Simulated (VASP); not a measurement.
Runs of VASP 6.6.1 on SiAs5. The structure is that of space group P-43m (No. 215), or close to it. The cells are those of the table. 

| task | cell | k mesh | cutoff (eV) | gap on the mesh (eV) | pressure (GPa) | relaxed volume (Å³/atom) | largest force (eV/Å) |
| --- | --- | --- | --- | --- | --- | --- | --- |
| single point | a = 5.531 Å, 6 atoms | 4 × 4 × 4 | 520 | none | 0.2 | - | 0.03 |
| relaxation of cell and atoms | relaxed from a = 5.416 Å, 6 atoms | 4 × 4 × 4 | 600 | none | 0.1 | 28.23 | 0.03 |
| single point | a = 5.539 Å, 6 atoms | 8 × 8 × 8 | 520 | none | 0.2 | - | - |
| relaxation of cell and atoms | relaxed from a = 5.531 Å, 6 atoms | 8 × 8 × 8 | 600 | none | 0.0 | 28.45 | 0.01 |
| single point | a = 5.416 Å, 6 atoms | 4 × 4 × 4 | 520 | none | 6.6 | - | (a) |

Alike in all rows: level PBE; potentials or basis VASP PAW PBE potentials, release 64 (Si, As); no spin polarisation; smearing gaussian 0.1 eV.

Question: Estimate the missing entries.

Answer: (a) 2.88.

Caveats: forces of over 1 eV/Å act on the atoms, so gaps and moduli don't describe the material at rest (some runs).

A k mesh can miss the band edges, and the runs leave out spin-orbit coupling on As.

A gap of «none» marks levels without a gap at the run's occupations.

Wall time of the runs with 6 atoms in the input: PBE single point (3 runs), 18 to 57 s each; PBE cell relaxation (2 runs), 68 s to 3.6 min each. They ran on one MPI rank of Intel Xeon 6975P-C (Granite Rapids) or Intel Xeon 8481C. Launch command: `mpirun -np 1 vasp_std > vasp.out`. Each time covers all that its run computed. The hosts were shared, so the times are rough.

A closer look at the VASP input:

The output of one of the VASP runs behind these results (SiAs5, PBE, 4×4×4 mesh) holds a warning:

```
Your highest band is occupied at some k-points! Unless you are
performing a calculation for an insulator or semiconductor, without
unoccupied bands, you have included TOO FEW BANDS!! Please increase
the parameter NBANDS in file INCAR to ensure that the highest band
is unoccupied at all k-points. It is always recommended to include
a few unoccupied bands to accelerate the convergence of
molecular-dynamics runs (even for insulators or semiconductors),
since the presence of unoccupied bands improves wavefunction
prediction and helps to suppress 'band-crossings'.
```

With 18 bands the highest one wasn't always empty. A run without an empty band can't tell whether further states should be occupied, and if they should, its results are off.

The run was repeated with this line in the INCAR, and nothing else changed:

```
NBANDS = 26
```

The warning no longer appears.

|  | first run | second run |
| --- | --- | --- |
| relaxed volume per atom (Å³) | 28.23 | 28.23 |

Here the values hardly move, which could only be known by checking.

Both runs used VASP 6.6.1, the later one in a build with local bug fixes. The second took 169 s on one core of an Intel Xeon 6975P-C, on a shared host.
